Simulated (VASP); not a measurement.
# C in VASP: phonons with LDA

Aim: the phonons of C with LDA.

All numbers are computed with VASP 6.6.1; they aren't measurements. Logs are shortened: lines on timing, memory, paths and dates and some standing lists are left out, and cuts for length are marked.

### 1 The slab as given

The cell holds a slab with vacuum, 2 atoms: a = 2.447 Å, b = 2.447 Å, c = 18.295 Å, α = 90.00°, β = 90.00°, γ = 120.00°.

The slab is cut from a database's or a generator's crystal, which needn't be the stable form of the element.

### 2 Phonons, LDA

POSCAR reads:

```
C
1.0
    2.4473277844     -0.0000000000      0.0000000000
   -1.2236638922      2.1194480323     -0.0000000000
    0.0000000000      0.0000000000     18.2948589265
  C
     2
Direct
     0.0000000000000000    0.0000000000000000    0.5000000000000000
     0.6666666699999979    0.3333333400000029    0.5000000000000000
```

INCAR.step1 reads:

```
SYSTEM = C
PREC     = Accurate       ! precision mode
ENCUT    = 600            ! plane-wave cutoff, eV
EDIFF    = 1E-8           ! SCF threshold, eV
ISMEAR   = 0              ! smearing method
SIGMA    = 0.05           ! smearing width, eV
LREAL    = .FALSE.        ! projectors in reciprocal space
LASPH    = .TRUE.         ! aspherical terms in the spheres
NELM     = 80             ! most SCF steps
ALGO     = Fast           ! electronic algorithm
ISIF     = 2              ! what is computed and relaxed
LWAVE    = .FALSE.        ! write WAVECAR
LCHARG   = .FALSE.        ! write CHGCAR
LDIPOL   = .TRUE.       
IDIPOL   = 3            
DIPOL    = 0.5 0.5 0.500
IBRION   = 2              ! ionic algorithm
NSW      = 40             ! ionic steps
EDIFFG   = -0.002         ! ionic threshold
```

INCAR.step2 reads:

```
SYSTEM = C
PREC     = Accurate       ! precision mode
ENCUT    = 600            ! plane-wave cutoff, eV
EDIFF    = 1E-8           ! SCF threshold, eV
ISMEAR   = 0              ! smearing method
SIGMA    = 0.05           ! smearing width, eV
LREAL    = .FALSE.        ! projectors in reciprocal space
LASPH    = .TRUE.         ! aspherical terms in the spheres
NELM     = 80             ! most SCF steps
ALGO     = Fast           ! electronic algorithm
ISIF     = 2              ! what is computed and relaxed
LWAVE    = .FALSE.        ! write WAVECAR
LCHARG   = .FALSE.        ! write CHGCAR
LDIPOL   = .TRUE.       
IDIPOL   = 3            
DIPOL    = 0.5 0.5 0.500
IBRION   = 8              ! ionic algorithm
NSW      = 1              ! ionic steps
```

KPOINTS reads:

```
regular mesh
0
G
  18 18 1
  0 0 0
```

Potentials or basis: VASP PAW LDA potentials, release 64 (C).

Run with:

```
$ cat potpaw_LDA.64/C/POTCAR > POTCAR
$ cp INCAR.step1 INCAR
$ mpirun -np 1 vasp_std > vasp.out
$ cp CONTCAR POSCAR
$ cp INCAR.step2 INCAR
$ mpirun -np 1 vasp_std > vasp.out
```

OUTCAR:

```text
SYSTEM = C
   PREC = Accurate
   ENCUT = 600
   EDIFF = 1E-8
   ISMEAR = 0
   LREAL = .FALSE.
   LASPH = .TRUE.
   NELM = 80
   ISIF = 2
   IBRION = 8
   NSW = 1

 ion  position               nearest neighbor table
   1  0.000  0.000  0.500-   2 1.41   2 1.41   2 1.41
   2  0.667  0.333  0.500-   1 1.41   1 1.41   1 1.41

  LATTYP: Found a hexagonal cell.
 ALAT       =     2.4473277844
 C/A-ratio  =     7.4754428251

  Lattice vectors:

 A1 = (   2.4473277844,   0.0000000000,   0.0000000000)
 A2 = (  -1.2236638922,   2.1194480323,   0.0000000000)
 A3 = (   0.0000000000,   0.0000000000,  18.2948589265)

Analysis of symmetry for initial positions (statically):
=====================================================================
 Subroutine PRICEL returns:
 Original cell was already a primitive cell.

 Routine SETGRP: Setting up the symmetry group for a
 hexagonal supercell.

 Subroutine GETGRP returns: Found 24 space group operations
 (whereof 12 operations were pure point group operations)
 out of a pool of 24 trial point group operations.

The static configuration has the point symmetry D_3h.
 The point group associated with its full space group is D_6h.

Analysis of symmetry for dynamics (positions and initial velocities):
=====================================================================
 Subroutine PRICEL returns:
 Original cell was already a primitive cell.

 Routine SETGRP: Setting up the symmetry group for a
 hexagonal supercell.

 Subroutine GETGRP returns: Found 24 space group operations
 (whereof 12 operations were pure point group operations)
 out of a pool of 24 trial point group operations.

The dynamic configuration has the point symmetry D_3h.
 The point group associated with its full space group is D_6h.

 Subroutine INISYM returns: Found 24 space group operations
 (whereof 12 operations are pure point group operations),
 and found     1 'primitive' translations

----------------------------------------------------------------------------------------

                                     Primitive cell

  volume of cell :      94.8951
[... 436 lines left out ...]
     0.000000000  0.000000000 18.294858927     0.000000000  0.000000000  0.054660165

 POSITION                                       TOTAL-FORCE (eV/Angst)
 -----------------------------------------------------------------------------------
      0.00000      0.00000      9.14743         0.000000      0.000000      0.000000
      1.22366      0.70648      9.14743        -0.000000     -0.000000      0.000000
 -----------------------------------------------------------------------------------
    total drift:                               -0.000001     -0.000002     -0.000000

  FREE ENERGIE OF THE ION-ELECTRON SYSTEM (eV)
  ---------------------------------------------------
  free  energy   TOTEN  =       -20.1811446911 eV

  energy  without entropy=      -20.1807964259  energy(sigma->0) =      -20.18097056

[... ionic steps 2 to 3 ...]

--------------------------------------- Ionic step        4  -------------------------------------------

------------------------ aborting loop because EDIFF is reached ----------------------------------------

[... ionic steps 5 to 5 ...]

--------------------------------------- Ionic step        6  -------------------------------------------

 Free energy of the ion-electron system (eV)
  ---------------------------------------------------
  ---------------------------------------------------
  free energy    TOTEN  =        -0.13708955 eV

  energy without entropy =       -0.13708955

------------------------ aborting loop because EDIFF is reached ----------------------------------------

 INTERNAL STRAIN TENSOR  FOR ION    1  DIRECTION 3   (eV/Angst):
 -----------------------------------------------------------------------------
     0.00088  0.00000 -0.00000
     0.00000  0.00088  0.00000
    -0.00000  0.00000 -0.00735

 INTERNAL STRAIN TENSOR FOR ION    2 for displacements in x,y,z  (eV/Angst):
          X           Y           Z          XY          YZ          ZX
  --------------------------------------------------------------------------------
  x     0.00000     0.00000     0.00000    -3.21952     0.00000     0.00000
  y    -3.21952     3.21952     0.00000    -0.00000     0.00000     0.00000
  z     0.00000     0.00000     0.00000     0.00000     0.00000     0.00000

 SECOND DERIVATIVES (NOT SYMMETRIZED)
 ------------------------------------
               1X          1Y          1Z          2X          2Y          2Z
  1X   -46.391290    0.000000    0.000000   46.391290   -0.000000    0.000000
  1Y     0.000000  -46.391290    0.000000    0.000000   46.391290    0.000000
  1Z     0.000000    0.000000  -17.715871   -0.000000   -0.000000   17.715871
  2X    46.391290   -0.000000    0.000000  -46.391290    0.000000    0.000000
  2Y     0.000000   46.391290    0.000000    0.000000  -46.391290    0.000000
  2Z    -0.000000   -0.000000   17.715871    0.000000    0.000000  -17.715871

 Eigenvectors and eigenvalues of the dynamical matrix
 ----------------------------------------------------

   1 f  =   43.450459 THz   273.007283 2PiTHz 1449.351292 cm-1   179.696577 meV
             X         Y         Z           dx          dy          dz
      0.000000  0.000000  9.147429     0.707107   -0.000000    0.000000
      1.223664  0.706483  9.147429    -0.707107    0.000000    0.000000
[... 16 lines left out ...]
   5 f  =    0.000000 THz     0.000000 2PiTHz    0.000000 cm-1     0.000000 meV
             X         Y         Z           dx          dy          dz
      0.000000  0.000000  9.147429    -0.707107    0.000000   -0.000000
      1.223664  0.706483  9.147429    -0.707107   -0.000000    0.000000

   6 f/i=    0.000000 THz     0.000001 2PiTHz    0.000005 cm-1     0.000001 meV
             X         Y         Z           dx          dy          dz
      0.000000  0.000000  9.147429    -0.000000   -0.000000    0.707107
      1.223664  0.706483  9.147429     0.000000    0.000000    0.707107

--------------------------------------------------------------------------------------------------------

 ELASTIC MODULI CONTR FROM IONIC RELAXATION (kBar)
 Direction    XX          YY          ZZ          XY          YZ          ZX
 --------------------------------------------------------------------------------
 XX          -3.7724      3.7724      0.0000     -0.0000      0.0000      0.0000
 YY           3.7724     -3.7724      0.0000      0.0000      0.0000      0.0000
 ZZ           0.0000      0.0000      0.0000      0.0000      0.0000      0.0000
 XY          -0.0000      0.0000      0.0000     -3.7724      0.0000      0.0000
 YZ           0.0000      0.0000      0.0000      0.0000      0.0000      0.0000
 ZX           0.0000      0.0000      0.0000      0.0000      0.0000      0.0000
 --------------------------------------------------------------------------------

 vacuum level on the upper side and lower side of the slab         1.653         1.653
```

Wall time 5.5 min (1 thread of Intel Xeon Platinum 8488C (Sapphire Rapids), shared host); peak memory 0.45 GiB.

Results:

```
Highest phonon frequency at Γ : 1449 cm⁻¹
```

Phonon frequencies in cm⁻¹ (negative: imaginary):
```csv
q point,frequencies
"(0.000, 0.000, 0.000)",0 0 0 896 1449 1449
```

A closer look at the VASP input:

A setting needs another look in the VASP run above. The input combines linear response with the dipole correction (LDIPOL). VASP 6.6.1 accepts that, but its response along the slab's normal is then wrong, which can show as a false mode. The response step should run without the correction, or use finite differences.

The run was repeated with LDIPOL, IDIPOL and DIPOL removed from the response step, and nothing else changed.

|  | first run | second run |
| --- | --- | --- |
| lowest mode of the calculated cell (cm⁻¹) | 0 | 0 |
| highest mode of the calculated cell (cm⁻¹) | 1449 | 1449 |

Here the values hardly move, which could only be known by checking.

Both runs used VASP 6.6.1, the later one in a build with local bug fixes that don't change this comparison. The second took 265 s on one core of an Intel Xeon 6975P-C, on a shared host.
